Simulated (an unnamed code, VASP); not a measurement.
# W4O: VASP beside the unnamed code

One calculation is typed for both programs; each brings its own data sets and cutoff. How far apart do they land?

Program: the unnamed code. Level of theory: plane waves, with VASP 6.6.1 beside it; single point at PBEsol. Results are calculated unless marked as measured.

### Step 1. Set-up

The cell holds 20 atoms: 4 O and 16 W. Its edges and angles: a = 6.340 Å, b = 5.491 Å, c = 23.675 Å, α = 90.0°, β = 90.0°, γ = 54.7°. It derives from W. As first built, before any earlier steps moved the atoms (in the runner's words): kind: adsorbate; added: O; site: ontop; coverage_ml: 1.0; cell: 2x2; faces: one;. Regions: adsorbate, 4 atoms (4 O); layer 1, 4 atoms (4 W); layer 2, 4 atoms (4 W); layer 3, 4 atoms (4 W); other layers, 4 atoms (4 W). Vacuum lies along c.

### Step 2. VASP: single point, PBEsol

With cell and atoms fixed, the geometry can't cause a difference; cores, projectors, grids and the points listed under the comparison can.

Lines of VASP's logs that name or quote its potential files are left out.

The input, INCAR:

```
SYSTEM = W4O
PREC = Normal
ENCUT = 400
EDIFF = 1E-05
NELM = 120
ISMEAR = 0
SIGMA = 0.1
LREAL = Auto
ALGO = Fast
GGA = PS
NBANDS = 80
LORBIT = 11
LWAVE = .FALSE.
LCHARG = .FALSE.
KPAR = 2
NCORE = 4
ICORELEVEL = 1
ISIF = 0
LVHAR = .TRUE.
```

The input, POSCAR:

```
W4O
1.0
    6.3400000000      0.0000000000      0.0000000000
    3.1700000000      4.4830569927      0.0000000000
    0.0000000000      0.0000000000     23.6745854891
O W
4 16
Direct
    0.0016247969      0.0002061742      0.6744399631
    0.5016521198      0.4996595094      0.6744393656
    0.0014401513      0.5002590884      0.6744458161
    0.5018025476      0.9997414209      0.6744412928
    0.0000258554      0.0002144580      0.6020862215
    0.5008116108      0.9998299673      0.6020857231
    0.9999406487      0.5002602099      0.6020943432
    0.5007382678      0.4998125343      0.6020839275
    0.7499642578      0.4999772884      0.5031441997
    0.2499563781      0.4999739954      0.5032671446
    0.7500128465      0.9999830614      0.5031341417
    0.2499902008      0.9999857928      0.5032699409
    0.0000000000      0.0000000000      0.4114762010
    0.5000000000      0.0000000000      0.4114762010
    0.0000000000      0.5000000000      0.4114762010
    0.5000000000      0.5000000000      0.4114762010
    0.7500000000      0.5000000000      0.3167954090
    0.2500000000      0.5000000000      0.3167954090
    0.7500000000      0.0000000000      0.3167954090
    0.2500000000      0.0000000000      0.3167954090
```

The input, KPOINTS:

```
Automatic mesh
0
Gamma
4 5 1
0 0 0
```

Potentials, in the order of the species: O and W (PBE family, release 64).

Command:

```bash
mpirun -np 8 vasp_std
```

Numbers of over 12 decimals in the logs are rounded to 6 here.

What it wrote:

```text
[banner, memory and clock lines left out]
running    8 mpi-ranks, on    1 nodes
 distrk:  each k-point on    4 cores,    2 groups
 distr:  one band on    4 cores,    1 groups

 POSCAR found type information on POSCAR O W
 POSCAR found :  2 types and      20 ions
|                                                                             |
|               ----> ADVICE to this user running VASP <----                  |
|                                                                             |
|     You enforced a specific xc type in the INCAR file but a different       |
|     [... a line on the potential file left out ...]
|     I HOPE YOU KNOW WHAT YOU ARE DOING!                                     |
|                                                                             |

 LDA part: xc-table for (Slater+PW92), standard interpolation
|                                                                             |
|           W    W    AA    RRRRR   N    N  II  N    N   GGGG   !!!           |
|           W    W   A  A   R    R  NN   N  II  NN   N  G    G  !!!           |
|           W    W  A    A  R    R  N N  N  II  N N  N  G       !!!           |
|           W WW W  AAAAAA  RRRRR   N  N N  II  N  N N  G  GGG   !            |
|           WW  WW  A    A  R   R   N   NN  II  N   NN  G    G                |
|           W    W  A    A  R    R  N    N  II  N    N   GGGG   !!!           |
|                                                                             |
|     Your reciprocal lattice and k-lattice belong to different lattice       |
|     classes:                                                                |
|                                                                             |
|        The reciprocal lattice is base centered orthorhombic,                |
|        whereas your k-lattice is simple monoclinic.                         |
|                                                                             |
|     Results are often still useful ...                                      |
|                                                                             |

 POSCAR, INCAR and KPOINTS ok, starting setup
 FFT: planning ... GRIDC
 FFT: planning ... GRID_SOFT
 FFT: planning ... GRID
 WAVECAR not read
 entering main loop
       N       E                     dE             d eps       ncg     rms          rms(c)
DAV:   1     0.638593756830E+03    0.63859E+03   -0.42347E+04  1768   0.101E+03
DAV:   2    -0.162702166950E+03   -0.80130E+03   -0.76125E+03  2432   0.272E+02
DAV:   3    -0.253622218975E+03   -0.90920E+02   -0.88106E+02  2096   0.908E+01
DAV:   4    -0.259222503580E+03   -0.56003E+01   -0.55191E+01  2752   0.193E+01
DAV:   5    -0.259359917510E+03   -0.13741E+00   -0.13697E+00  2520   0.334E+00    0.947E+01
RMM:   6    -0.261666937427E+03   -0.23070E+01   -0.75690E+01  2298   0.200E+01    0.476E+01
RMM:   7    -0.448042815039E+03   -0.18638E+03   -0.44910E+02  3251   0.488E+01    0.530E+01
RMM:   8    -0.278988555456E+03    0.16905E+03   -0.71282E+01  2232   0.213E+01    0.396E+01
RMM:   9    -0.255221412631E+03    0.23767E+02   -0.43727E+01  2111   0.166E+01    0.253E+01
RMM:  10    -0.243736926733E+03    0.11484E+02   -0.18792E+01  2045   0.116E+01    0.129E+01
RMM:  11    -0.241501030151E+03    0.22359E+01   -0.10104E+01  2529   0.628E+00    0.875E+00
RMM:  12    -0.241998045602E+03   -0.49702E+00   -0.85213E-01  2621   0.228E+00    0.935E+00
RMM:  13    -0.241864689773E+03    0.13336E+00   -0.39290E-01  2707   0.110E+00    0.936E+00
RMM:  14    -0.240729263862E+03    0.11354E+01   -0.51583E-01  2625   0.121E+00    0.811E+00
[...]
RMM:  26    -0.239398197696E+03   -0.22281E-03   -0.97042E-05  2077   0.242E-02    0.239E-02
RMM:  27    -0.239398288845E+03   -0.91149E-04   -0.20309E-05  1472   0.123E-02    0.199E-02
RMM:  28    -0.239398408258E+03   -0.11941E-03   -0.15147E-05  1335   0.102E-02    0.128E-02
RMM:  29    -0.239398527391E+03   -0.11913E-03   -0.14071E-05  1350   0.944E-03    0.114E-02
RMM:  30    -0.239398562633E+03   -0.35242E-04   -0.10392E-05  1260   0.881E-03    0.527E-03
RMM:  31    -0.239398576339E+03   -0.13706E-04   -0.24353E-06  1146   0.597E-03    0.639E-03
RMM:  32    -0.239398599562E+03   -0.23224E-04   -0.11267E-05  1201   0.759E-03    0.870E-03
RMM:  33    -0.239398607367E+03   -0.78048E-05   -0.18122E-06  1106   0.565E-03
   1 F= -.23939861E+03 E0= -.23936321E+03  d E =-.708010E-01
```

From OUTCAR (step 2):

```text
ion  position               nearest neighbor table
   1  0.002  0.000  0.674-   5 1.71
   2  0.502  0.500  0.674-   8 1.71
   3  0.001  0.500  0.674-   7 1.71
   4  0.502  1.000  0.674-   6 1.71
   5  0.000  0.000  0.602-   1 1.71   8 2.74   7 2.75   7 2.75   8 2.75  12 2.83  11 2.83   6 3.17
                             6 3.17  10 3.24   9 3.24
   6  0.501  1.000  0.602-   4 1.71   7 2.74   8 2.74   8 2.75   7 2.75  11 2.83  12 2.83   5 3.17
                             5 3.17  10 3.24   9 3.24
   7  1.000  0.500  0.602-   3 1.71   6 2.74   5 2.75   5 2.75   6 2.75  10 2.83   9 2.83   8 3.17
                             8 3.17  12 3.24  11 3.24
   8  0.501  0.500  0.602-   2 1.71   5 2.74   6 2.74   6 2.75   5 2.75   9 2.83  10 2.83   7 3.17
                             7 3.17  12 3.24  11 3.24
   9  0.750  0.500  0.503-  16 2.69  15 2.69  11 2.75  12 2.75  12 2.75  11 2.75   8 2.83   7 2.83
                            13 3.12  14 3.12  10 3.17  10 3.17   5 3.24   6 3.24
  10  0.250  0.500  0.503-  15 2.69  16 2.69  12 2.75  11 2.75  12 2.75  11 2.75   7 2.83   8 2.83
                            14 3.12  13 3.12   9 3.17   9 3.17   6 3.24   5 3.24
  11  0.750  1.000  0.503-  13 2.69  14 2.69   9 2.75  10 2.75  10 2.75   9 2.75   6 2.83   5 2.83
                            15 3.12  16 3.12  12 3.17  12 3.17   7 3.24   8 3.24
  12  0.250  1.000  0.503-  13 2.69  14 2.69  10 2.75   9 2.75   9 2.75  10 2.75   5 2.83   6 2.83
                            16 3.12  15 3.12  11 3.17  11 3.17   8 3.24   7 3.24
  13  0.000  0.000  0.411-  11 2.69  12 2.69  15 2.75  15 2.75  16 2.75  16 2.75  20 2.75  19 2.75
                             9 3.12  10 3.12  14 3.17  14 3.17  17 3.17  18 3.17
  14  0.500  0.000  0.411-  11 2.69  12 2.69  16 2.75  15 2.75  16 2.75  15 2.75  20 2.75  19 2.75
                             9 3.12  10 3.12  13 3.17  13 3.17  18 3.17  17 3.17
  15  0.000  0.500  0.411-   9 2.69  10 2.69  13 2.75  13 2.75  14 2.75  14 2.75  18 2.75  17 2.75
                            11 3.12  12 3.12  16 3.17  16 3.17  19 3.17  20 3.17
  16  0.500  0.500  0.411-   9 2.69  10 2.69  14 2.75  13 2.75  14 2.75  13 2.75  18 2.75  17 2.75
                            11 3.12  12 3.12  15 3.17  15 3.17  20 3.17  19 3.17
  17  0.750  0.500  0.317-  19 2.75  19 2.75  20 2.75  20 2.75  15 2.75  16 2.75  18 3.17  18 3.17
                            14 3.17  13 3.17
  18  0.250  0.500  0.317-  20 2.75  19 2.75  20 2.75  19 2.75  15 2.75  16 2.75  17 3.17  17 3.17
                            13 3.17  14 3.17
  19  0.750  0.000  0.317-  17 2.75  17 2.75  18 2.75  18 2.75  13 2.75  14 2.75  20 3.17  20 3.17
                            16 3.17  15 3.17
  20  0.250  0.000  0.317-  18 2.75  17 2.75  18 2.75  17 2.75  13 2.75  14 2.75  19 3.17  19 3.17
                            15 3.17  16 3.17

  LATTYP: Found a base centered orthorhombic cell.
 ALAT       =     6.3400000000
 B/A-ratio  =     1.4142135624
 C/A-ratio  =     3.7341617491

 Subroutine GETGRP returns: Found  1 space group operations
 (whereof  1 operations were pure point group operations)

The static configuration has the point symmetry C_1 .

 Found     11 irreducible k-points:

   k-points           NKPTS =     11   k-points in BZ     NKDIM =     11   number of bands    NBANDS=     80

   dimension x,y,z NGX =    32 NGY =   28 NGZ =  120
   dimension x,y,z NGXF=    64 NGYF=   56 NGZF=  240

   ENCUT  =  400.0 eV  29.40 Ry    5.42 a.u.  10.34  8.95 38.61*2*pi/ulx,y,z

   NELECT =     120.0000    total number of electrons

 k-points in reciprocal lattice and weights: Automatic mesh
   0.00000000  0.00000000  0.00000000       0.050
   0.25000000 -0.00000000  0.00000000       0.100
   0.50000000 -0.00000000  0.00000000       0.050
   0.00000000  0.20000000  0.00000000       0.100
   0.25000000  0.20000000  0.00000000       0.100
   0.50000000  0.20000000  0.00000000       0.100
  -0.25000000  0.20000000  0.00000000       0.100
   0.00000000  0.40000000  0.00000000       0.100
   0.25000000  0.40000000  0.00000000       0.100
   0.50000000  0.40000000  0.00000000       0.100
  -0.25000000  0.40000000  0.00000000       0.100

 the core state eigenenergies are
   1-  1s   -507.4074
   2-  1s   -507.4072
   3-  1s   -507.4072
   4-  1s   -507.4073
   5-  1s -69463.2869  2s -11984.1299  2p -10477.7177  3s  -2756.8935  3p  -2311.0055
       3d  -1798.9601  4s   -565.4390  4p   -419.2299  4d   -234.1159  4f    -29.0311
       5s    -74.8045  5p    -39.0685
   6-  1s -69463.2871  2s -11984.1301  2p -10477.7178  3s  -2756.8936  3p  -2311.0057
       3d  -1798.9602  4s   -565.4391  4p   -419.2300  4d   -234.1160  4f    -29.0312
       5s    -74.8045  5p    -39.0685
   7-  1s -69463.2869  2s -11984.1299  2p -10477.7177  3s  -2756.8935  3p  -2311.0055
       3d  -1798.9601  4s   -565.4390  4p   -419.2299  4d   -234.1159  4f    -29.0311
       5s    -74.8045  5p    -39.0686
   8-  1s -69463.2869  2s -11984.1300  2p -10477.7177  3s  -2756.8935  3p  -2311.0056
       3d  -1798.9601  4s   -565.4391  4p   -419.2300  4d   -234.1159  4f    -29.0312
       5s    -74.8045  5p    -39.0685
   9-  1s -69463.2135  2s -11984.0188  2p -10477.6100  3s  -2756.7480  3p  -2310.8600
       3d  -1798.8180  4s   -565.2408  4p   -419.0259  4d   -233.9046  4f    -28.7973
       5s    -74.4675  5p    -38.6717
  10-  1s -69463.2179  2s -11984.0230  2p -10477.6142  3s  -2756.7518  3p  -2310.8638
       3d  -1798.8218  4s   -565.2439  4p   -419.0290  4d   -233.9076  4f    -28.8001
       5s    -74.4691  5p    -38.6727
  11-  1s -69463.2132  2s -11984.0186  2p -10477.6097  3s  -2756.7478  3p  -2310.8598
       3d  -1798.8178  4s   -565.2406  4p   -419.0257  4d   -233.9044  4f    -28.7972
       5s    -74.4674  5p    -38.6716
  12-  1s -69463.2179  2s -11984.0230  2p -10477.6142  3s  -2756.7518  3p  -2310.8638
       3d  -1798.8218  4s   -565.2439  4p   -419.0290  4d   -233.9076  4f    -28.8001
       5s    -74.4691  5p    -38.6726
  13-  1s -69463.4976  2s -11984.3080  2p -10477.8990  3s  -2757.0326  3p  -2311.1446
       3d  -1799.1036  4s   -565.5185  4p   -419.3030  4d   -234.1811  4f    -29.0714
       5s    -74.7285  5p    -38.9246
  14-  1s -69463.4978  2s -11984.3081  2p -10477.8991  3s  -2757.0327  3p  -2311.1447
       3d  -1799.1037  4s   -565.5186  4p   -419.3031  4d   -234.1812  4f    -29.0714
       5s    -74.7285  5p    -38.9246
  15-  1s -69463.4978  2s -11984.3081  2p -10477.8991  3s  -2757.0327  3p  -2311.1447
       3d  -1799.1037  4s   -565.5186  4p   -419.3031  4d   -234.1812  4f    -29.0714
       5s    -74.7285  5p    -38.9246
  16-  1s -69463.4978  2s -11984.3081  2p -10477.8991  3s  -2757.0327  3p  -2311.1447
       3d  -1799.1038  4s   -565.5186  4p   -419.3031  4d   -234.1812  4f    -29.0715
       5s    -74.7285  5p    -38.9246
  17-  1s -69463.6818  2s -11984.4464  2p -10478.0416  3s  -2757.1358  3p  -2311.2479
       3d  -1799.2098  4s   -565.5693  4p   -419.3481  4d   -234.2188  4f    -29.0863
       5s    -74.6389  5p    -38.7764
  18-  1s -69463.6823  2s -11984.4469  2p -10478.0421  3s  -2757.1363  3p  -2311.2484
       3d  -1799.2103  4s   -565.5698  4p   -419.3486  4d   -234.2193  4f    -29.0867
       5s    -74.6392  5p    -38.7768
  19-  1s -69463.6817  2s -11984.4463  2p -10478.0415  3s  -2757.1357  3p  -2311.2478
       3d  -1799.2097  4s   -565.5692  4p   -419.3480  4d   -234.2187  4f    -29.0862
       5s    -74.6388  5p    -38.7763
  20-  1s -69463.6822  2s -11984.4468  2p -10478.0420  3s  -2757.1362  3p  -2311.2483
       3d  -1799.2102  4s   -565.5697  4p   -419.3485  4d   -234.2192  4f    -29.0866
       5s    -74.6392  5p    -38.7767

 E-fermi :  -0.6763

 k-point     1 :       0.0000    0.0000    0.0000
  band No.  band energies     occupation
    ...
     53      -1.2639      2.00000
     54      -1.2198      2.00000
     55      -1.2021      2.00000
     56      -1.0431      2.00000
     57      -1.0418      2.00000
     58      -0.0482      0.00000
     59       0.0734      0.00000
     60       0.4331      0.00000
     61       0.4339      0.00000
     62       0.6230      0.00000
    ...

 k-point     2 :       0.2500   -0.0000    0.0000
  band No.  band energies     occupation
    ...
     55      -1.5633      2.00000
     56      -1.2386      2.00000
     57      -1.1266      2.00000
     58      -0.8994      1.99839
     59      -0.8405      1.97974
     60      -0.4522      0.00152
     61      -0.3647      0.00001
     62      -0.0071      0.00000
     63       0.0015      0.00000
     64       0.4920      0.00000
    ...

 k-point     3 :       0.5000   -0.0000    0.0000
  band No.  band energies     occupation
    ...
     58      -1.4927      2.00000
     59      -1.0957      2.00000
     60      -1.0897      2.00000
     61      -0.6961      1.21997
     62      -0.6893      1.14620
     63      -0.1300      0.00000
     64      -0.1275      0.00000
     65      -0.0462      0.00000
     66      -0.0325      0.00000
     67       0.1250      0.00000
    ...

  energy-cutoff  :      400.00
  volume of cell :      672.89
      direct lattice vectors                 reciprocal lattice vectors
     6.340000000  0.000000000  0.000000000     0.157728707 -0.111531038  0.000000000
     3.170000000  4.483056993  0.000000000     0.000000000  0.223062076  0.000000000
     0.000000000  0.000000000 23.674585489     0.000000000  0.000000000  0.042239388

 POSITION                                       TOTAL-FORCE (eV/Angst)
 -----------------------------------------------------------------------------------
      0.01095      0.00092     15.96709         0.006151     -0.006079      0.049314
      4.76440      2.24000     15.96707        -0.005124      0.007063      0.049328
      1.59495      2.24269     15.96723         0.008038     -0.006810      0.051262
      6.35061      4.48190     15.96712        -0.010156      0.005529      0.048549
      0.00084      0.00096     14.25414        -0.002693     -0.007748     -0.009673
      6.34461      4.48229     14.25413        -0.010266      0.007960     -0.008109
      7.92545      2.24270     14.25433         0.001735     -0.010759     -0.011141
      4.75909      2.24069     14.25409        -0.004692      0.008618     -0.008062
      6.33970      2.24143     11.91173         0.006044      0.001381      0.022374
      3.16964      2.24141     11.91464         0.007973      0.002241      0.013024
      7.92503      4.48298     11.91149         0.001715      0.000351      0.024767
      4.75489      4.48299     11.91471         0.004323      0.000131      0.009383
      0.00000      0.00000      9.74153         0.003176     -0.008420     -1.066981
      3.17000      0.00000      9.74153        -0.003154      0.007510     -1.066579
      1.58500      2.24153      9.74153         0.002464     -0.008849     -1.066739
      4.75500      2.24153      9.74153        -0.002902      0.008006     -1.066633
      6.34000      2.24153      7.50000        -0.000695     -0.000014      1.010099
      3.17000      2.24153      7.50000        -0.000726     -0.000039      1.007964
      4.75500      0.00000      7.50000        -0.000620     -0.000017      1.009988
      1.58500      0.00000      7.50000        -0.000590     -0.000056      1.007865
 -----------------------------------------------------------------------------------
    total drift:                                0.004501      0.001102      0.174426

  FREE ENERGIE OF THE ION-ELECTRON SYSTEM (eV)
  ---------------------------------------------------
  free  energy   TOTEN  =      -239.3986073670 eV

  energy  without entropy=     -239.3278063634  energy(sigma->0) =     -239.36320687

 total charge
# of ion       s       p       d       tot
------------------------------------------
    1        1.635   3.302   0.000   4.936
    2        1.635   3.302   0.000   4.936
    3        1.635   3.302   0.000   4.936
    4        1.635   3.302   0.000   4.936
    5        0.728   0.780   4.430   5.938
    6        0.728   0.780   4.430   5.938
    7        0.728   0.780   4.430   5.938
    8        0.728   0.780   4.430   5.938
    9        0.671   0.686   4.213   5.569
   10        0.670   0.686   4.211   5.567
   11        0.671   0.686   4.213   5.569
   12        0.670   0.685   4.211   5.567
   13        0.674   0.714   4.204   5.592
   14        0.674   0.714   4.204   5.592
   15        0.674   0.714   4.204   5.592
   16        0.674   0.714   4.204   5.592
   17        0.666   0.526   4.035   5.227
   18        0.666   0.526   4.035   5.227
   19        0.666   0.526   4.035   5.227
   20        0.666   0.526   4.035   5.227
--------------------------------------------------
tot         17.491  24.033  67.524 109.048

[... 3 further parts left out ...]
```

This run has no spin polarisation, so a moment on W, if there is one, isn't seen. These are scalar-relativistic Kohn-Sham levels of the ground state, with no core hole, so they are not binding energies. LASPH is off, so gradient terms of the non-spherical density inside the spheres are left out; for open d or f shells this can shift gaps and moments. The data set W keeps the semicore shell frozen, which is cheaper and a little less accurate.

### Correction: LASPH was left off

The input of VASP's run in step 2 doesn't set LASPH, which is off by default. Inside the PAW spheres, exchange and correlation then miss part of what the density's non-spherical shape contributes. That usually matters most for d and f shells, such as those of W, and VASP doesn't warn of it.

The rerun turns LASPH on. Its thresholds are tighter too, and the first input is also run with tightened thresholds, to tell their effect from the setting's. Changes to INCAR:

```diff
-EDIFF = 1E-05
+EDIFF = 1E-08
-NELM = 120
+NELM = 300
+LASPH = .TRUE.
```

Started by `mpirun -np 8 vasp_std`, it ends with:

```text
RMM:  42    -0.239472708950E+03   -0.21635E-07   -0.99200E-10  1012   0.112E-04    0.481E-05
RMM:  43    -0.239472708960E+03   -0.10010E-07   -0.52497E-10   813   0.865E-05    0.399E-05
RMM:  44    -0.239472708965E+03   -0.49076E-08   -0.72645E-10   853   0.895E-05
   1 F= -.23947271E+03 E0= -.23943724E+03  d E =-.709345E-01
```

The runs of the test:

| run | LASPH | largest force (eV/Å) |
| --- | --- | --- |
| first run | off | 1.067 |
| tighter thresholds | off | 1.067 |
| rerun | on | 1.065 |

The first run was on 8 MPI ranks of AMD EPYC 7R43 (Zen 3), shared host. The new runs used another build of VASP 6.6.1, on 8 MPI ranks of AMD EPYC (Zen 3) in a virtual machine, shared host.

Single force components change by up to 0.041 eV/Å. The new values replace the first ones. The other numbers above are still those of the first settings.

(Part 1 of 2 ends here.)

[Lines on the potential files, build, host, timing and source positions are cut from VASP's logs without a mark.]

[Logs are printed without paths, hosts, clocks, repeated set-up lines and the standing remarks that a program may print on its own settings, such as how far it seeks lower states.]

[Hosts, paths, dates, database ids (printed as entryN), source tags and the programs' standing remarks are cut or masked in the printed files.]
